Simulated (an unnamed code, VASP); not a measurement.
# RePt (Pt-Re stack, (100) layers) in two plane-wave programs

One calculation is typed for both programs; each brings its own data sets. How far apart do they land? Of the first pair: The structure shown is the start of the unnamed-code relaxation below; VASP solves that cell, so the two are compared at the walk's first step.

Method: plane waves, with VASP 6.6.1 beside it; LDA, in the unnamed code.

## 1. The starting structure

The cell holds 2 atoms: 1 Pt and 1 Re. Cell: a = 2.750 Å, b = 2.750 Å, c = 27.689 Å, α = 90.0°, β = 90.0°, γ = 90.0°. It derives from RePt. Vacuum lies along c. The height across the vacuum is the one that the program set for its solve, not the one typed.

## 2. The unnamed code: relaxation, LDA

The unnamed code runs on its PAW soft_1 files.

The two programs are compared at the cell with which this relaxation starts, whose forces are those of its first step.

Contents of input.yaml:

```yaml
crystal:
  lattice:
    - [2.74983, 0.0, 0.0]
    - [0.0, 2.74983, 0.0]
    - [0.0, 0.0, 12.94442]
  atoms:
    - { symbol: Pt, position: [0.0, 0.0, 0.4248935] }
    - { symbol: Re, position: [0.5, 0.5, 0.5751065] }
  periodic: [true, true, false]
kpoints:
  mp_grid: { grid: [8, 8, 1] }
hamiltonian:
  xc: lda
  pseudopotentials: { kind: paw, paw: { folder: soft_1 }, xc_functional: pbe }
scf:
  occupations: { method: gaussian, width: 0.1 }
output:
  forces: true
  stress: true
  eigenvalues: true
relax:
  adjacent_minimum: "off"
  f_tol: 0.05
  max_steps: 80
  cell: { stress_2d_tol: 0.02 }
```

Launch:

```bash
> dft run input.yaml --threads 4 --pin off --max-ram 12288MiB --backend cpu --events-out ev --progress --plain --runs-dir out
```

Numbers of over 12 decimals in the logs are rounded to 6 here.

The program printed:

```text
Warning: crystal.periodic: the lattice vector that does not repeat stood 0.000° off the slab's normal, 12.944 Å along it as the deck builds it. The run solves the slab on a vector along the normal, 27.689 Å long, with every atom where it was (on the deck's vector they left 11.00 Å outside them, and the widest stretch free of ions among them is 1.94 Å). A fractional position that the run reports is one of the run's ce [...]
The last accepted step is kept in <dir> (removed where the run ends without a failure and the disk answers)
crystal.periodic: the lattice vector that does not repeat stood 0.000° off the slab's normal, 12.944 Å along it as the deck builds it. The run solves the slab on a vector along the normal, 27.689 Å long, with every atom where it was (on the deck's vector they left 11.00 Å outside them, and the widest stretch free of ions among them is 1.94 Å). A fractional position that the run reports is one of the run's cell, which [...]
Engine: dft, aarch64-unknown-linux-gnu
Pseudopotentials: kind: paw
Pseudopotential: Pt, paw, valence charge 18, recommended cutoff 420 eV (normal), soft_1/Pt.paw
Pseudopotential: Re, paw, valence charge 15, recommended cutoff 420 eV (normal), soft_1/Re.paw
Functional definition: SPW92
  exchange = slater_x
  correlation = pw_c
Crystal: 2 atoms, lattice volume = 209.371 Å³
Basis set: ecut = 420 eV, 4177 PW (Γ)
Bands: 21, of which v1, the nominal top of the filled ones, is band 17 counted from 1 (16 counted from 0)
Symmetry: 8 space group operations
Space group: P4mm (ITA 99), of the structure as read, at distance tolerance 5.9e-5 Å
k-points: 15 of 64
Non-local potential: Pt, projectors of the file, l = 0: 3, l = 1: 2, l = 2: 2, l = 3: 1
Non-local potential: Re, projectors of the file, l = 0: 3, l = 1: 2, l = 2: 2, l = 3: 1
PAW form: soft (Blöchl's): semilocal exchange-correlation on the pseudo side does not see the compensation charge
PAW frozen core: Pt, regenerated for the run's functional, and the local potential with it (the file was generated under x = pbe(κ = 0.804, μ = 0.219515), c = pbe(β = 0.066725))
PAW frozen core: Re, regenerated for the run's functional, and the local potential with it (the file was generated under x = pbe(κ = 0.804, μ = 0.219515), c = pbe(β = 0.066725))
PAW one-centre angular grid: Pt, 590 points (default); XC on 64 Gauss nodes
PAW one-centre angular grid: Re, 590 points (default); XC on 64 Gauss nodes
Initial density: superposition of atomic densities (neutral atoms: chi_scale 0, normalization atom)
Initial wavefunctions: pseudopotential atomic-orbital guess
Functional: x = slater, c = lda
SCF iter   1: F=—  HF=-22853.026893 eV  |F-HF|=—  |Δ(HF+E_count)|=         —  Δρ=4.78e-2  dr2=1.97e1  ethr=3.10e-3  ⟨swp⟩=12.6  Hψ=2615  notcnv=0
preconditioner: auto → LDOS  [metal: Δε(μ)=0.065 eV  Ē_g=5.663 eV  σ=0.100 eV  W_gap=0.35  n_scr=16 (ndim 8)  ℏωp=10.6 eV  f_vac=0.769  D(μ)=5.09/eV (n_scr^D=18)  β→1.0]
SCF iter   2: F=—  HF=-22852.305316 eV  |F-HF|=—  |Δ(HF+E_count)|=   7.22e-1  Δρ=2.73e-2  dr2=3.49e0  ethr=3.10e-3  ⟨swp⟩=4.1  Hψ=1061  notcnv=0  defer=5
[...]
Crystal: 2 atoms, lattice volume = 189.174 Å³
Basis set: ecut = 420 eV, 3729 PW (Γ)
iter 1 solved again at ethr=1.21e-6 eV; its pass at ethr=3.10e-3 eV (dr2=4.00e-4 eV) is discarded
SCF iter   1: F=—  HF=-22852.095963 eV  |F-HF|=—  |Δ(HF+E_count)|=         —  Δρ=6.22e-4  dr2=4.11e-4  ethr=1.21e-6  ⟨swp⟩=5.7  Hψ=2630  notcnv=0
preconditioner: auto → LDOS  [metal: Δε(μ)=0.034 eV  Ē_g=6.594 eV  σ=0.100 eV  W_gap=0.19  n_scr=16 (ndim 8)  ℏωp=11.1 eV  f_vac=0.772  D(μ)=3.51/eV (n_scr^D=16)  β→1.0]
SCF iter   2: F=—  HF=-22852.095845 eV  |F-HF|=—  |Δ(HF+E_count)|=   1.18e-4  Δρ=2.83e-4  dr2=2.07e-4  ethr=1.21e-6  ⟨swp⟩=3.9  Hψ=702  notcnv=0
SCF iter   3: F=—  HF=-22852.095841 eV  |F-HF|=—  |Δ(HF+E_count)|=   4.09e-6  Δρ=1.16e-4  dr2=3.43e-5  ethr=6.28e-7  ⟨swp⟩=3.5  Hψ=703  notcnv=0
SCF iter   4: F=—  HF=-22852.095829 eV  |F-HF|=—  |Δ(HF+E_count)|=   1.24e-5  Δρ=3.91e-5  dr2=3.85e-6  ethr=1.04e-7  ⟨swp⟩=3.3  Hψ=636  notcnv=0
SCF iter   5: F=—  HF=-22852.095830 eV  |F-HF|=—  |Δ(HF+E_count)|=   1.57e-6  Δρ=1.07e-5  dr2=1.07e-6  ethr=1.17e-8  ⟨swp⟩=3.1  Hψ=612  notcnv=0
SCF iter   6: F=—  HF=-22852.095830 eV  |F-HF|=—  |Δ(HF+E_count)|=   9.86e-8  Δρ=6.97e-6  dr2=2.81e-7  ethr=3.25e-9  ⟨swp⟩=3.7  Hψ=640  notcnv=0
SCF iter   7: F=-22852.095830 eV  HF=-22852.095830 eV  |F-HF|=5.94e-8  |Δ(HF+E_count)|=   1.61e-8  Δρ=3.08e-6  dr2=1.22e-7  ethr=6.06e-10  ⟨swp⟩=12.4  Hψ=1831  notcnv=0
SCF 6 converged in 7 iterations: F = -22852.095830 eV  dr2 = 1.22e-7
relax step   6: F+E_penalty+E_count = -22852.09583008 eV  Δ(F+E_penalty+E_count) = -1.861e-3 eV  max|allowed force component| = 1.529e-2 eV/Å  Δτ_max = 0.0088 Å  P = -0.108 N/m  Ω = 189.174 Å³  energy of the carried Pulay correction = +9.451e-4 eV  fix = [c, alpha, beta]  reactions: c -0.000 N/m  (7 SCF iters, dr2 threshold 2.00e-7 eV, accepted)
[...]
relax step   7: F+E_penalty+E_count = -22852.09589784 eV  Δ(F+E_penalty+E_count) = -6.776e-5 eV  max|allowed force component| = 7.454e-4 eV/Å  Δτ_max = 0.0016 Å  P = +0.002 N/m  Ω = 188.914 Å³  energy of the carried Pulay correction = +9.579e-4 eV  fix = [c, alpha, beta]  reactions: c +0.000 N/m  (6 SCF iters, dr2 threshold 2.05e-8 eV, accepted)
[...]
relax step   8: F+E_penalty+E_count = -22852.09468524 eV  Δ(F+E_penalty+E_count) = +1.213e-3 eV  max|allowed force component| = 1.161e-4 eV/Å  Δτ_max = 0.0000 Å  P = +0.011 N/m  Ω = 188.914 Å³  fix = [c, alpha, beta]  reactions: c +0.000 N/m  stress off target by 1.13e-2 N/m on what of the cell is left free  SCF on the basis re-selected at this cell (its energy is not comparable with the rows above)  (10 SCF iters)
basis re-selected at this cell: Δ(F+E_penalty+E_count) = +1.213e-3 eV, ΔP = +0.009 N/m vs the last step (what re-selecting the basis moved, of the pressure what is left beyond the Pulay correction that the steps carried, after the strain that the cell walked since its last selection, with what the two solves' SCF thresholds leave and, on support functions, any second-order correction that the steps lacked; it is no measure of the basis error at this ecutwfc). The dense FFT grid was sized anew with the basis: this SCF ran on 18×18×192 points, the steps before it on 20×20×192, so part of this shift can come from that change (see relax.cell in the input reference). [rest of the remark cut]
SCF converged after 10 iterations
Free energy (F): -22852.094685 eV
Harris-Foulkes:  -22852.094685 eV  (|F-HF|=1.82e-11)
Internal energy: -22852.077362 eV  (E = F + TS)
E sigma→0 (E₀):  -22852.086024 eV
Entropy (-TS):   -0.017323 eV (-8.662 meV/atom)
Fermi energy:    -5.482865 eV
--- Per-component energies (eV) ---
  E_band       = -1172.488865
  E_kinetic    = 1120.994291
  E_local      = -85047.944831  (includes V_loc(G=0)·N_el)
  E_nonlocal   = 299.322379
  E_hartree    = 41748.434988
  E_xc         = -583.293365
  E_vxc        = -559.261976  (∫ρ·V_xc dr)
  E_paw        = -17654.489155  (= ΣΔE_a)
  E_vpaw       = -482.469848  (= ΣTr[D̂ρ^β])
  E_aug_tail   = 0.001118  (compensation charges beyond the density's cutoff)
  E_ewald      = 37264.114136
  E_core_change = 0.783078  (= ΣΔE_core)
  E_smearing   = -0.017323  (= −TS)
  E_closure    = -0.000000  (closes the sum)
  Σ components = -22852.094685   (vs F -22852.094685, Δ=0.00e0)
--- Forces (eV/Å), atoms counted from 1 ---
  atom   1  Pt     0.00000000     0.00000000    -0.00003215
  atom   2  Re     0.00000000     0.00000000     0.00020005
  max |Σ_I F_I| component: 1.68e-4 eV/Å
--- 2D stress c σ (N/m, compression-positive) ---
        0.011288       0.000000       0.000000
        0.000000       0.011288       0.000000
        0.000000       0.000000       0.000000
  P = ½ c Tr σ = 0.0113 N/m
--- Band table (eV; the first three rows and the last of 15) ---
  k-point 0: bands = [... 13 lower, -7.9403, -7.9072, -6.9171, -6.0551, -4.3729, -3.5279, -3.5279, -2.1760]
  k-point 1: bands = [... 13 lower, -7.8970, -7.5918, -6.5079, -6.4635, -5.4959, -3.4322, -2.7005, -2.2590]
  k-point 2: bands = [... 13 lower, -7.8731, -7.6452, -7.3535, -6.2479, -5.0907, -3.8276, -3.1976, -0.8058]
  k-point 14: bands = [... 13 lower, -6.2978, -6.2930, -4.2698, -4.1592, -0.1908, -0.1908, 0.2964, 3.9870]
--- Relaxed structure (7 steps of the walk, 6 accepted, 1 SCFs on fresh bases) ---
  F+E_penalty+E_count = -22852.09468524 eV   max|allowed force component| = 1.161e-4 eV/Å   (the final SCF, on the basis selected at the relaxed cell)
  cell:  # Å, volume = 188.9136 Å³
    - [2.612036, 0, 0]
    - [0, 2.612036, 0.0]
    - [0, 0.0, 27.68884032292]
  atoms:
    - { symbol: Pt, position: [0, 0, 0.199657] }
    - { symbol: Re, position: [0.5, 0.5, 0.267839] }
```

It took 16 s on 4 threads of Arm Neoverse V2, shared host; peak memory 0.47 GiB.

Reading the cycles: dr2 is the Hartree energy of the density residual (eV), the measure of convergence; HF is the Harris–Foulkes estimate of the energy, which meets the free energy F at convergence.

## 3. VASP: single point, LDA, start cell, pair 1

The same cell, functional (in two slightly different forms), mesh and smearing now go to VASP, with its own data sets.

Lines of VASP's logs that name or quote its potential files are left out.

Contents of INCAR:

```
SYSTEM = RePt
PREC = Accurate
ENCUT = 520
EDIFF = 1E-06
NELM = 120
ISMEAR = 0
SIGMA = 0.1
LREAL = .FALSE.
ALGO = Normal
GGA = CA
NBANDS = 14
LASPH = .TRUE.
LORBIT = 11
LWAVE = .FALSE.
LCHARG = .FALSE.
ISIF = 2
LDIPOL = .TRUE.
IDIPOL = 3
DIPOL = 0.5 0.5 0.234
LVHAR = .TRUE.
GGA_COMPAT = .FALSE.
NELMDL = -8
KPAR = 2
```

Contents of POSCAR:

```
RePt
1.0
    2.7498300000      0.0000000000      0.0000000000
    0.0000000000      2.7498300000      0.0000000000
    0.0000000000      0.0000000000     27.6888400000
Pt Re
1 1
Direct
    0.0000000000      0.0000000000      0.1986359848
    0.5000000000      0.5000000000      0.2688599450
```

Contents of KPOINTS:

```
Automatic mesh
0
Gamma
8 8 1
0 0 0
```

PAW data sets: Pt and Re (LDA family, release 64).

Launch:

```bash
> mpirun -np 2 vasp_std
```

The program printed:

```text
[banner, memory and clock lines left out]
running    2 mpi-ranks, on    1 nodes
 distrk:  each k-point on    1 cores,    2 groups
 distr:  one band on    1 cores,    1 groups

 POSCAR found type information on POSCAR PtRe
 POSCAR found :  2 types and       2 ions
 LDA part: xc-table for (Slater(with rela. corr.)+CA(PZ))
 , standard interpolation
 POSCAR, INCAR and KPOINTS ok, starting setup
 FFT: planning ... GRIDC
 FFT: planning ... GRID_SOFT
 FFT: planning ... GRID
 WAVECAR not read
 entering main loop
       N       E                     dE             d eps       ncg     rms          rms(c)
DAV:   1     0.125374584914E+03    0.12537E+03   -0.50625E+03   420   0.850E+02
DAV:   2    -0.506300876689E+01   -0.13044E+03   -0.11967E+03   806   0.301E+02
DAV:   3    -0.186647442372E+02   -0.13602E+02   -0.12542E+02   612   0.706E+01
DAV:   4    -0.193182383110E+02   -0.65349E+00   -0.63823E+00   596   0.182E+01
DAV:   5    -0.193441977156E+02   -0.25959E-01   -0.25822E-01   616   0.357E+00
DAV:   6    -0.193449015359E+02   -0.70382E-03   -0.70370E-03   632   0.650E-01
DAV:   7    -0.193449139423E+02   -0.12406E-04   -0.12407E-04   626   0.104E-01
DAV:   8    -0.193449142702E+02   -0.32790E-06   -0.32770E-06   510   0.118E-02    0.221E+01
DAV:   9    -0.182499042010E+02    0.10950E+01   -0.20948E+00   696   0.166E+01    0.791E+00
DAV:  10    -0.180945897357E+02    0.15531E+00   -0.50877E-01   654   0.674E+00    0.191E+00
DAV:  11    -0.182381092456E+02   -0.14352E+00   -0.54494E-01   620   0.106E+01    0.256E+00
DAV:  12    -0.180775988283E+02    0.16051E+00   -0.44162E-01   664   0.101E+01    0.391E-01
DAV:  13    -0.180769624966E+02    0.63633E-03   -0.94638E-03   532   0.894E-01    0.880E-02
DAV:  14    -0.180769603274E+02    0.21692E-05   -0.58601E-04   694   0.235E-01    0.482E-02
[...]
DAV:  19    -0.180771520498E+02   -0.22364E-04   -0.20070E-06   404   0.526E-03    0.158E-03
DAV:  20    -0.180771684254E+02   -0.16376E-04   -0.71470E-07   382   0.482E-03    0.162E-03
DAV:  21    -0.180771754766E+02   -0.70512E-05   -0.20859E-07   366   0.433E-03    0.935E-04
DAV:  22    -0.180771814836E+02   -0.60070E-05   -0.22654E-07   370   0.358E-03    0.456E-04
DAV:  23    -0.180771853483E+02   -0.38646E-05   -0.23055E-07   374   0.390E-03    0.599E-04
DAV:  24    -0.180771866494E+02   -0.13012E-05   -0.60649E-08   360   0.269E-03    0.223E-04
DAV:  25    -0.180771881638E+02   -0.15144E-05   -0.44259E-08   360   0.212E-03    0.252E-04
DAV:  26    -0.180771886436E+02   -0.47981E-06   -0.16367E-08   372   0.147E-03
   1 F= -.18077189E+02 E0= -.18068561E+02  d E =-.172555E-01
```

Hardware: 2 MPI ranks of Intel Xeon Platinum 8488C (Sapphire Rapids), shared host.

From OUTCAR (step 3):

```text
ion  position               nearest neighbor table
   1  0.000  0.000  0.199-   2 2.75   2 2.75   2 2.75   2 2.75
   2  0.500  0.500  0.269-   1 2.75   1 2.75   1 2.75   1 2.75

  LATTYP: Found a simple tetragonal cell.
 ALAT       =     2.7498300000
 C/A-ratio  =    10.0692915562

 Subroutine GETGRP returns: Found  8 space group operations
 (whereof  8 operations were pure point group operations)

The static configuration has the point symmetry C_4v.

 Found     15 irreducible k-points:

   k-points           NKPTS =     15   k-points in BZ     NKDIM =     15   number of bands    NBANDS=     14

   dimension x,y,z NGX =    20 NGY =   20 NGZ =  210
   dimension x,y,z NGXF=    40 NGYF=   40 NGZF=  420

   ENCUT  =  520.0 eV  38.22 Ry    6.18 a.u.   5.11  5.11 51.48*2*pi/ulx,y,z

   NELECT =      17.0000    total number of electrons

 k-points in reciprocal lattice and weights: Automatic mesh
   0.00000000  0.00000000  0.00000000       0.016
   0.12500000  0.00000000  0.00000000       0.062
   0.25000000  0.00000000  0.00000000       0.062
   0.37500000  0.00000000  0.00000000       0.062
   0.50000000  0.00000000  0.00000000       0.031
   0.12500000  0.12500000  0.00000000       0.062
   0.25000000  0.12500000  0.00000000       0.125
   0.37500000  0.12500000  0.00000000       0.125
   0.50000000  0.12500000  0.00000000       0.062
[...]
0.50000000  0.37500000  0.00000000       0.062
   0.50000000  0.50000000  0.00000000       0.016

 dipolmoment           0.000000      0.000000      0.015942 electrons x Angstroem

 average (electrostatic) potential at core
       1 -77.2805       2 -51.2367

 E-fermi :  -3.2573

 k-point     1 :       0.0000    0.0000    0.0000
  band No.  band energies     occupation
    ...
      5      -5.4169      2.00000
      6      -5.4169      2.00000
      7      -5.2215      2.00000
      8      -4.2986      2.00000
      9      -3.9384      2.00000
     10      -1.8475      0.00000
     11      -1.7586      0.00000
     12      -1.7586      0.00000
     13      -0.7192      0.00000
     14       1.9033      0.00000

 k-point     2 :       0.1250    0.0000    0.0000
  band No.  band energies     occupation
    ...
      5      -5.9585      2.00000
      6      -5.3848      2.00000
      7      -4.9637      2.00000
      8      -4.2830      2.00000
      9      -3.9661      2.00000
     10      -3.1120      0.03986
     11      -1.6840      0.00000
     12      -1.1022      0.00000
     13      -0.2709      0.00000
     14       2.2078      0.00000

 k-point     3 :       0.2500    0.0000    0.0000
  band No.  band energies     occupation
    ...
      5      -5.6966      2.00000
      6      -5.3694      2.00000
      7      -5.0187      2.00000
      8      -4.9395      2.00000
      9      -3.8494      2.00000
     10      -2.7954      0.00000
     11      -1.9604      0.00000
     12      -1.4887      0.00000
     13       1.1674      0.00000
     14       3.0901      0.00000

  Total       -7.1629161     -7.1629161     -3.8099274      0.0000000      0.0000000      0.0000000
  in kB      -54.8130529    -54.8130529    -29.1548516      0.0000000      0.0000000      0.0000000
  external PRESSURE =     -46.2603191 kB  Pullay stress =       0.0000000 kB

  energy-cutoff  :      520.00
  volume of cell :      209.37
      direct lattice vectors                 reciprocal lattice vectors
     2.749830000  0.000000000  0.000000000     0.363658844  0.000000000  0.000000000
     0.000000000  2.749830000  0.000000000     0.000000000  0.363658844  0.000000000
     0.000000000  0.000000000 27.688840000     0.000000000  0.000000000  0.036115634

 POSITION                                       TOTAL-FORCE (eV/Angst)
 -----------------------------------------------------------------------------------
      0.00000      0.00000      5.50000        -0.000000     -0.000000      1.946046
      1.37492      1.37492      7.44442         0.000000      0.000000     -1.946046
 -----------------------------------------------------------------------------------
    total drift:                               -0.000000      0.000000     -0.000144

  FREE ENERGIE OF THE ION-ELECTRON SYSTEM (eV)
  ---------------------------------------------------
  free  energy   TOTEN  =       -18.0771886436 eV

  energy  without entropy=      -18.0599331176  energy(sigma->0) =      -18.06856088

 vacuum level on the upper side and lower side of the slab         2.408         2.026

 total charge
# of ion       s       p       d       tot
------------------------------------------
    1        0.672   0.496   8.056   9.224
    2        0.552   0.411   4.667   5.630
--------------------------------------------------
tot          1.224   0.907  12.723  14.854

[... 3 further parts left out ...]
```

This run has no spin polarisation. Its electron count is odd, so without a moment it is a metal by construction. The data set Re keeps the semicore shell frozen, which is cheaper and a little less accurate.

## 4. Differences

Known differences besides the potentials themselves: the two LDA forms differ slightly; the unnamed code cuts the interaction across the vacuum, VASP repeats the sheet with a dipole correction (LDIPOL); the data sets hold 33 valence electrons in the unnamed code (on its PAW soft_1 files) and 17 in VASP; the cutoff is 420 eV in the unnamed code and 520 eV in VASP; VASP's log shows a relativistic correction to its local exchange, the unnamed code's none. Total energies have different zeros and are not compared.

Forces (eV/Å; atoms numbered as in POSCAR):

```csv
atom,"unnamed code x, y, z","VASP x, y, z"
Pt1,"0.000, 0.000, 1.996","0.000, 0.000, 1.946"
Re2,"0.000, 0.000, -1.996","0.000, 0.000, -1.946"
```

The forces differ by 29 meV/Å r.m.s., which is 2.6 % of the r.m.s. force of 1.124 eV/Å (both taken over all components). Where the cell holds vacuum, a pressure given here is an average over it and none of the material.

## 5. The unnamed code: relaxation, LDA

This run makes the geometry at which the two programs are then compared.

The structure compared here is the end of the unnamed-code relaxation.

This is the run of step 2 again, met here at its other cell.

(Continued in part 2 of 2.)

[Lines on the potential files, build, host, timing and source positions are cut from VASP's logs without a mark.]

[Logs are printed without paths, hosts, clocks, repeated set-up lines and the standing remarks that a program may print on its own settings, such as how far it seeks lower states.]

[Hosts, paths, dates, database ids (printed as entryN), source tags and the programs' standing remarks are cut or masked in the printed files.]
